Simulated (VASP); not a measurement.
# LiSm3 (Pm-3m) in VASP: single point with PBE

Aim: the single point of LiSm3 with PBE.

All numbers are computed with VASP 6.6.1; they aren't measurements. Logs are shortened: lines on timing, memory, paths and dates and some standing lists are left out, and cuts for length are marked.

### 1 The cell of the first run

It takes space group Pm-3m (No. 221, cubic). Conventional cell: a = 5.057 Å, b = 5.057 Å, c = 5.057 Å, α = 90.00°, β = 90.00°, γ = 90.00°. Within 4.7 Å of Sm (site symmetry 4/mmm) lie 8 Sm at 3.58 Å and 4 Li at 3.58 Å. Within 4.7 Å of Li (site symmetry m-3m) lie 12 Sm at 3.58 Å.

### 2 Single point, PBE, collinear spin, ferromagnetic start

INCAR reads:

```
SYSTEM = LiSm3
ALGO = Normal
EDIFF = 1E-7
ENCUT = 520
GGA = PE
ISIF = 2
ISMEAR = -1
ISPIN = 2
LASPH = .TRUE.
LCHARG = .TRUE.
LELF = .TRUE.
LMAXMIX = 6
LORBIT = 11
LREAL = .FALSE.
LVHAR = .TRUE.
LWAVE = .FALSE.
MAGMOM = 5 5 5 0
NBANDS = 38
NELM = 150
PREC = Accurate
SIGMA = 0.05
```

KPOINTS reads:

```
k-points
0
G
  6 6 6
  0 0 0
```

POSCAR reads:

```
LiSm3
1.0
    5.0573948155      0.0000000000      0.0000000000
    0.0000000000      5.0573948155      0.0000000000
    0.0000000000      0.0000000000      5.0573948155
Sm Li
3 1
Direct
    0.5000000000      0.5000000000      0.0000000000
    0.5000000000      0.0000000000      0.5000000000
    0.0000000000      0.5000000000      0.5000000000
    0.0000000000      0.0000000000      0.0000000000
```

Potentials or basis: VASP PAW PBE potentials, release 64 (Sm, Li_sv).

Command:

```sh
$ cat potpaw_PBE.64/Sm/POTCAR potpaw_PBE.64/Li_sv/POTCAR > POTCAR
$ mpirun -np 1 vasp_std > vasp.out
```

OUTCAR:

```text
SYSTEM = LiSm3
   EDIFF = 1E-7
   ENCUT = 520
   GGA = PE
   ISIF = 2
   ISMEAR = -1
   ISPIN = 2
   LASPH = .TRUE.
   LORBIT = 11
   LREAL = .FALSE.
   NELM = 150
   PREC = Accurate

 ion  position               nearest neighbor table
   1  0.500  0.500  0.000-
   2  0.500  0.000  0.500-
   3  0.000  0.500  0.500-
   4  0.000  0.000  0.000-

  LATTYP: Found a simple cubic cell.
 ALAT       =     5.0573948155

  Lattice vectors:

 A1 = (   5.0573948155,   0.0000000000,   0.0000000000)
 A2 = (   0.0000000000,   5.0573948155,   0.0000000000)
 A3 = (   0.0000000000,   0.0000000000,   5.0573948155)

Analysis of symmetry for initial positions (statically):
=====================================================================
 Subroutine PRICEL returns:
 Original cell was already a primitive cell.

 Routine SETGRP: Setting up the symmetry group for a
 simple cubic supercell.

 Subroutine GETGRP returns: Found 48 space group operations
 (whereof 48 operations were pure point group operations)
 out of a pool of 48 trial point group operations.

The static configuration has the point symmetry O_h .

Analysis of symmetry for dynamics (positions and initial velocities):
=====================================================================
 Subroutine PRICEL returns:
 Original cell was already a primitive cell.

 Routine SETGRP: Setting up the symmetry group for a
 simple cubic supercell.

 Subroutine GETGRP returns: Found 48 space group operations
 (whereof 48 operations were pure point group operations)
 out of a pool of 48 trial point group operations.

The dynamic configuration has the point symmetry O_h .

Analysis of structural, dynamic, and magnetic symmetry:
=====================================================================
 Subroutine PRICEL returns:
 Original cell was already a primitive cell.

 Routine SETGRP: Setting up the symmetry group for a
 simple cubic supercell.

 Subroutine GETGRP returns: Found 48 space group operations
 (whereof 48 operations were pure point group operations)
 out of a pool of 48 trial point group operations.

The overall configuration has the point symmetry O_h .

 Subroutine INISYM returns: Found 48 space group operations
 (whereof 48 operations are pure point group operations),
 and found     1 'primitive' translations

----------------------------------------------------------------------------------------

                                     Primitive cell

  volume of cell :     129.3542

  direct lattice vectors                    reciprocal lattice vectors
     5.057394816  0.000000000  0.000000000     0.197730262  0.000000000  0.000000000
     0.000000000  5.057394816  0.000000000     0.000000000  0.197730262  0.000000000
     0.000000000  0.000000000  5.057394816     0.000000000  0.000000000  0.197730262

  length of vectors
     5.057394816  5.057394816  5.057394816     0.197730262  0.197730262  0.197730262

  position of ions in fractional coordinates (direct lattice)
     0.500000000  0.500000000  0.000000000
     0.500000000  0.000000000  0.500000000
     0.000000000  0.500000000  0.500000000
     0.000000000  0.000000000  0.000000000

  ion indices of the primitive-cell ions
   primitive index   ion index
                 1           1
                 2           2
                 3           3
                 4           4

----------------------------------------------------------------------------------------

 KPOINTS: k-points

Automatic generation of k-mesh.
 Grid dimensions read from file:
 generate k-points for:    6    6    6

 Generating k-lattice:

  Cartesian coordinates                     Fractional coordinates (reciprocal lattice)
     0.032955044  0.000000000  0.000000000     0.166666667  0.000000000  0.000000000
     0.000000000  0.032955044  0.000000000     0.000000000  0.166666667  0.000000000
     0.000000000  0.000000000  0.032955044     0.000000000  0.000000000  0.166666667

  Length of vectors
     0.032955044  0.032955044  0.032955044

  Shift w.r.t. Gamma in fractional coordinates (k-lattice)
     0.000000000  0.000000000  0.000000000

 Subroutine IBZKPT returns following result:
 ===========================================

 Found     20 irreducible k-points:

 Following reciprocal coordinates:
            Coordinates               Weight
  0.000000  0.000000  0.000000      1.000000
  0.166667  0.000000  0.000000      6.000000
  0.333333  0.000000  0.000000      6.000000
  0.500000  0.000000  0.000000      3.000000
  0.166667  0.166667  0.000000     12.000000
  0.333333  0.166667  0.000000     24.000000
[... 12 lines left out ...]
  0.500000  0.500000  0.333333      6.000000
  0.500000  0.500000  0.500000      1.000000
   k-points           NKPTS =     20   k-points in BZ     NKDIM =     20   number of bands    NBANDS=     38
   number of dos      NEDOS =    301   number of ions     NIONS =      4
   total plane-waves  NPLWV =  64000
   dimension x,y,z NGX =    40 NGY =   40 NGZ =   40
   dimension x,y,z NGXF=    80 NGYF=   80 NGZF=   80
   ions per type =               3   1
   NGX,Y,Z   is equivalent  to a cutoff of  13.15, 13.15, 13.15 a.u.
   NGXF,Y,Z  is equivalent  to a cutoff of  26.30, 26.30, 26.30 a.u.
 SYSTEM =  LiSm3
   PREC   = accura    normal or accurate (medium, high low for compatibility)
   ISTART =      0    job   : 0-new  1-cont  2-samecut
   ICHARG =      2    charge: 1-file 2-atom 10-const
   ISPIN  =      2    spin polarized calculation?
   LNONCOLLINEAR =      F non collinear calculations
   LSORBIT =      F    spin-orbit coupling
   LASPH  =      T    aspherical Exc in radial PAW
   ENCUT  =  520.0 eV  38.22 Ry    6.18 a.u.   9.40  9.40  9.40*2*pi/ulx,y,z
   NELM   =    150;   NELMIN=  2; NELMDL= -5     # of ELM steps
   EDIFF  = 0.1E-06   stopping-criterion for ELM
   LREAL  =      F    real-space projection
   EDIFFG = 0.1E-05   stopping-criterion for IOM
   NSW    =      0    number of steps for IOM
   IBRION =     -1    ionic relax: 0-MD 1-quasi-New 2-CG
   NFREE  =      0    steps in history (QN), initial steepest desc. (CG)
   ISIF   =      2    stress and relaxation
   ISYM   =      2    0-nonsym 1-usesym 2-fastsym
   POTIM  = 0.5000    time-step for ionic-motion
   TEBEG  =    0.0;   TEEND  =   0.0 temperature during run
   PSTRESS=    0.0 pullay stress
   NELECT =      51.0000    total number of electrons
   NUPDOWN=      -1.0000    fix difference up-down
   EMIN   =  10.00;   EMAX   =-10.00  energy-range for DOS
   EFERMI =   0.00;   METHOD = LEGACY
   ISMEAR =    -1;   SIGMA  =   0.05  broadening in eV -4-tet -1-fermi 0-gaus
   EFERMI_NEDOS =   21; number of points for ismear=-14 and -15
   IALGO  =     38    algorithm
   IMIX   =      4    mixing-type and parameters
     AMIX     =   0.40;   BMIX     =  1.00
     AMIX_MAG =   1.60;   BMIX_MAG =  1.00
  volume/ion in A,a.u.               =      32.34       218.23
  Fermi-wavevector in a.u.,A,eV,Ry     =   1.200433  2.268490 19.606541  1.441040
  Thomas-Fermi vector in A             =   2.336269
   LORBIT       =     11    0 simple, 1 ext, 2 COOP (PROOUT), +10 PAW based schemes
   GGA     = PE    functional components
   LHFCALC =     F    Hartree Fock is set to
   AEXX    =    0.0000 exact exchange contribution
   IVDW    =     0    specifies the selected vdW correction
   LEPSILON=     F    determine dielectric tensor
   LRPA    =     F    only Hartree local field effects (RPA)
 spin polarized calculation
  energy-cutoff  :      520.00
  volume of cell :      129.35
 maximum number of plane-waves:      3523
 NGX is ok and might be reduce to    40
   NGX = 19   NGY = 19   NGZ = 19

 number of electron      51.0000024 magnetization      20.0293252

 Free energy of the ion-electron system (eV)
  ---------------------------------------------------
  ext. energy  EPLUGINS =         0.00000000
  ---------------------------------------------------
  free energy    TOTEN  =       -29.57545015 eV

  energy without entropy =      -29.42951673  energy(sigma->0) =      -29.50248344

 E-fermi :   2.3343     XC(G=0):  -9.0686

 val. band max:        2.3114296724   @ k =   0.3333   0.1667   0.1667
 cond. band min:       2.3368133793   @ k =   0.5000   0.3333   0.0000
 fundamental gap:      0.0253837069
 Fermi energy:         2.3342525527

 spin component 1

 k-point     1 :       0.0000    0.0000    0.0000
  band No.  band energies     occupation
      1     -43.5823      1.00000
      2     -37.7276      1.00000
      3     -37.6063      1.00000
      4     -37.6063      1.00000
      5     -17.7048      1.00000
      6     -17.7048      1.00000
[... 29 lines left out ...]
     36       2.2119      0.92031
     37       2.3800      0.28600

 k-point     2 :       0.1667    0.0000    0.0000
  band No.  band energies     occupation
      1     -43.5824      1.00000
      2     -37.7204      1.00000
      3     -37.6134      1.00000
      4     -37.6062      1.00000
      5     -17.6779      1.00000
      6     -17.6779      1.00000
[... 29 lines left out ...]
     36       2.2245      0.89987
     37       2.4013      0.20726

 k-point     3 :       0.3333    0.0000    0.0000
  band No.  band energies     occupation
      1     -43.5824      1.00000
      2     -37.7020      1.00000
      3     -37.6320      1.00000
      4     -37.6060      1.00000
      5     -17.6129      1.00000
      6     -17.6129      1.00000
[... 29 lines left out ...]
     36       2.2616      0.81059
     37       2.4004      0.21030
[... 601 lines left out ...]
 k-point    19 :       0.5000    0.5000    0.3333
  band No.  band energies     occupation
      1     -43.5823      1.00000
      2     -37.6461      1.00000
      3     -37.6461      1.00000
      4     -37.6461      1.00000
      5     -17.9353      1.00000
      6     -17.6208      1.00000
[... 29 lines left out ...]
     36       2.4176      0.15894
     37       2.4176      0.15894

 k-point    20 :       0.5000    0.5000    0.5000
  band No.  band energies     occupation
      1     -43.5823      1.00000
      2     -37.6460      1.00000
      3     -37.6460      1.00000
      4     -37.6460      1.00000
      5     -17.9894      1.00000
      6     -17.6202      1.00000
[... 29 lines left out ...]
     36       2.4234      0.14401
     37       2.4235      0.14373
 Fermi energy:         2.3342525527

 spin component 2

 k-point     1 :       0.0000    0.0000    0.0000
  band No.  band energies     occupation
      1     -43.5704      1.00000
      2     -35.0129      1.00000
      3     -34.8708      1.00000
      4     -34.8708      1.00000
      5     -15.6762      1.00000
      6     -15.6762      1.00000
[... 29 lines left out ...]
     36       6.2254      0.00000
     37       6.2254      0.00000

 k-point     2 :       0.1667    0.0000    0.0000
  band No.  band energies     occupation
      1     -43.5705      1.00000
      2     -35.0045      1.00000
      3     -34.8793      1.00000
      4     -34.8707      1.00000
      5     -15.6464      1.00000
      6     -15.6464      1.00000
[... 29 lines left out ...]
     36       6.1820      0.00000
     37       6.2141      0.00000

 k-point     3 :       0.3333    0.0000    0.0000
  band No.  band energies     occupation
      1     -43.5705      1.00000
      2     -34.9829      1.00000
      3     -34.9009      1.00000
      4     -34.8705      1.00000
      5     -15.5739      1.00000
      6     -15.5739      1.00000
[... 29 lines left out ...]
     36       6.1438      0.00000
     37       6.1848      0.00000
[... 601 lines left out ...]
 k-point    19 :       0.5000    0.5000    0.3333
  band No.  band energies     occupation
      1     -43.5704      1.00000
      2     -34.9174      1.00000
      3     -34.9174      1.00000
      4     -34.9174      1.00000
      5     -15.9333      1.00000
      6     -15.5941      1.00000
[... 29 lines left out ...]
     36       6.1438      0.00000
     37       6.1821      0.00000

 k-point    20 :       0.5000    0.5000    0.5000
  band No.  band energies     occupation
      1     -43.5704      1.00000
      2     -34.9172      1.00000
      3     -34.9172      1.00000
      4     -34.9172      1.00000
      5     -15.9932      1.00000
      6     -15.5933      1.00000
[... 29 lines left out ...]
     36       6.2165      0.00000
     37       6.2165      0.00000
 [bands above 37 left out]

------------------------ aborting loop because EDIFF is reached ----------------------------------------

  FORCE on cell =-STRESS in cart. coord.  units (eV):
  Direction    XX          YY          ZZ          XY          YZ          ZX
  --------------------------------------------------------------------------------------
  -------------------------------------------------------------------------------------
  Total        0.7087255      0.7087255      0.7087255     -0.0000000      0.0000000     -0.0000000
  in kB        8.7782529      8.7782529      8.7782529     -0.0000000      0.0000000     -0.0000000
  external PRESSURE =       8.7782529 kB  Pullay stress =       0.0000000 kB

 VOLUME and BASIS-vectors are now :
 -----------------------------------------------------------------------------
  energy-cutoff  :      520.00
  volume of cell :      129.35
      direct lattice vectors                 reciprocal lattice vectors
     5.057394816  0.000000000  0.000000000     0.197730262  0.000000000  0.000000000
     0.000000000  5.057394816  0.000000000     0.000000000  0.197730262  0.000000000
     0.000000000  0.000000000  5.057394816     0.000000000  0.000000000  0.197730262

 POSITION                                       TOTAL-FORCE (eV/Angst)
 -----------------------------------------------------------------------------------
      2.52870      2.52870      0.00000         0.000000      0.000000      0.000000
      2.52870      0.00000      2.52870         0.000000      0.000000      0.000000
      0.00000      2.52870      2.52870         0.000000      0.000000      0.000000
      0.00000      0.00000      0.00000         0.000000      0.000000      0.000000
 -----------------------------------------------------------------------------------
    total drift:                               -0.000000     -0.000000     -0.000000

  FREE ENERGIE OF THE ION-ELECTRON SYSTEM (eV)
  ---------------------------------------------------
  free  energy   TOTEN  =       -29.5754501455 eV

  energy  without entropy=      -29.4295167307  energy(sigma->0) =      -29.50248344

 total charge

# of ion       s       p       d       f       tot
--------------------------------------------------
    1        2.075   5.614   0.442   5.530  13.660
    2        2.075   5.614   0.442   5.530  13.660
    3        2.075   5.614   0.442   5.530  13.660
    4        2.041   0.042   0.000   0.000   2.082
--------------------------------------------------
tot          8.265  16.884   1.325  16.590  43.064

 magnetization (x)

# of ion       s       p       d       f       tot
--------------------------------------------------
    1        0.002  -0.068   0.277   5.525   5.736
    2        0.002  -0.068   0.277   5.525   5.736
    3        0.002  -0.068   0.277   5.525   5.736
    4       -0.003   0.013   0.000   0.000   0.010
--------------------------------------------------
tot          0.004  -0.191   0.831  16.575  17.220
```

Wall time 18 min (1 thread of Intel Xeon Platinum 8488C (Sapphire Rapids), shared host); peak memory 0.38 GiB.

Results:

```
Free energy                                           : -29.5755 eV
Net moment                                            : 20.03 μB per cell
Site moments                                          : Sm +5.74; Li +0.01 μB
Valence electrons inside the program's atomic spheres : Sm 13.66; Li 2.08
```

Caveat: the cutoff is under 1.25 times the usual one of these potentials, so pressure, stress and relaxed cells hold a basis-set (Pulay) error; the magnetic or orbital state may not be the lowest; the highest band isn't always empty, so the run may have too few bands; spin-orbit coupling is left out, which moves the levels of the heavy elements; semilocal functionals describe open f shells poorly, which spoils levels, moments and volumes. The state reached can hang on the start; a lower one may exist.

Checking the settings:

The output of the VASP run above holds a warning:

```
Your highest band is occupied at some k-points! Unless you are
performing a calculation for an insulator or semiconductor, without
unoccupied bands, you have included TOO FEW BANDS!! Please increase
the parameter NBANDS in file INCAR to ensure that the highest band
is unoccupied at all k-points. It is always recommended to include
a few unoccupied bands to accelerate the convergence of
molecular-dynamics runs (even for insulators or semiconductors),
since the presence of unoccupied bands improves wavefunction
prediction and helps to suppress 'band-crossings'.
```

With 38 bands the highest one wasn't always empty. A run without an empty band can't tell whether further states should be occupied, and if they should, its results are off.

So the calculation was run again with this line in the INCAR, all else as before:

```
NBANDS = 54
```

The warning no longer appears.

|  | first run | second run |
| --- | --- | --- |
| energy per atom, σ → 0 (eV) | -7.3756 | -7.3753 |
| pressure (GPa) | 0.88 | 0.89 |
| size of the cell's net moment (μB) | 20.03 | 20.05 |

Here the values hardly move, which could only be known by checking.

Both runs used VASP 6.6.1, the later one in a build with local bug fixes. The second took 7.9 min on one core of an Intel Xeon 6975P-C, on a shared host.
